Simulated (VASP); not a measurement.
Crystal: CoSi.

```
CELL_PARAMETERS angstrom
4.36118 -0.00273 0.06172
-0.00273 4.40756 -0.02247
0.06172 -0.02247 4.49120
ATOMIC_POSITIONS crystal
Co 0.15570 0.15312 0.16477
Co 0.63692 0.37033 0.84749
Co 0.80599 0.66711 0.36308
Co 0.32092 0.84090 0.66327
Si 0.85737 0.86839 0.83690
Si 0.36742 0.64050 0.14240
Si 0.18319 0.33927 0.70026
Si 0.69010 0.16176 0.34793
```

The cell was built by a generator and needn't be a form met in nature.

| Item | Value |
| --- | --- |
| Program | VASP 6.6.1 |
| Task | relaxation of cell and atoms |
| Functional | PBE |
| Potentials or basis | VASP PAW PBE potentials, release 64 (Co, Si) |
| Cutoff | 520 eV |
| k mesh | 5 × 5 × 5 |
| Occupations | gaussian, width 0.15 eV |
| Spin | no spin polarisation |

At the start: pressure 9.7 GPa; volume 10.79 Å³/atom.

**Question.** How do energy, volume and symmetry change on relaxing?

**Answer.** Over 13 steps the energy falls by 197.1 meV/atom and the volume is 10.85 Å³/atom (+0.6 %); space group P2_13 (No. 198, to 0.05 Å).

Step by step:
| step | energy change (eV) | largest force (eV/Å) | pressure (GPa) | volume (Å³) |
| --- | --- | --- | --- | --- |
| 1 | 0.0000 | 3.6764 | 9.71 | 86.31 |
| 2 | -0.9602 | 0.9694 | -15.30 | 94.67 |
| 3 | -1.0907 | 1.2623 | -10.56 | 92.13 |
| 4 | -1.4290 | 1.0015 | 5.39 | 84.99 |
| 5 | -1.4526 | 0.9039 | 1.41 | 86.32 |
| 6 | -1.5442 | 0.3884 | 0.76 | 86.51 |
| 7 | -1.5606 | 0.2821 | 0.64 | 86.63 |
| 8 | -1.5729 | 0.1480 | -0.75 | 87.21 |
| 9 | -1.5733 | 0.1353 | -1.14 | 87.34 |
| 10 | -1.5750 | 0.0729 | 0.94 | 86.58 |
| 11 | -1.5762 | 0.0528 | -0.18 | 86.88 |
| 12 | -1.5762 | 0.0519 | -0.02 | 86.83 |
| 13 | -1.5767 | 0.0178 | 0.32 | 86.80 |

Final structure:
```
Co Si
1.0
     4.42828    0.00050   -0.00066
    -0.00022    4.42691    0.00005
     0.00055    0.00087    4.42775
Co Si
4 4
Direct
  0.14761 0.15023 0.15354
  0.64793 0.36020 0.86301
  0.85677 0.65059 0.36314
  0.35678 0.85981 0.65358
  0.84510 0.84882 0.85149
  0.34483 0.66137 0.16492
  0.15945 0.34855 0.66481
  0.65912 0.16180 0.35161
```

The PBE cell relaxation behind this (8 atoms in its input) took 5.3 min of wall time on 2 MPI ranks of Intel Xeon Platinum 8488C (Sapphire Rapids). Command: `mpirun -np 2 vasp_std > vasp.out`. The host was shared, so the time is rough.

Checking the settings:

There is a warning in the output of the VASP run above:

```
You have a (more or less) 'small supercell' and for smaller cells
it is recommended to use the reciprocal-space projection scheme!
The real-space optimization is not efficient for small cells and it
is also less accurate ...
Therefore, set LREAL=.FALSE. in the INCAR file.
```

LREAL = Auto evaluates the projectors on a real-space grid. That approximation is meant to save time in large cells, and LREAL = .FALSE. avoids its error.

So the calculation was run again with this line in the INCAR, all else as before:

```
LREAL = .FALSE.
```

The warning no longer appears.

|  | first run | second run |
| --- | --- | --- |
| relaxed volume per atom (Å³) | 10.85 | 10.85 |
| relaxed length of the first cell vector (Å) | 4.428 | 4.429 |
| relaxed length of the second cell vector (Å) | 4.427 | 4.428 |

Here the values hardly move, which could only be known by checking.

Both runs used VASP 6.6.1, the later one in a build with local bug fixes that don't change this comparison. The second took 5.7 min on one core of an Intel Xeon 6975P-C, on a shared host.
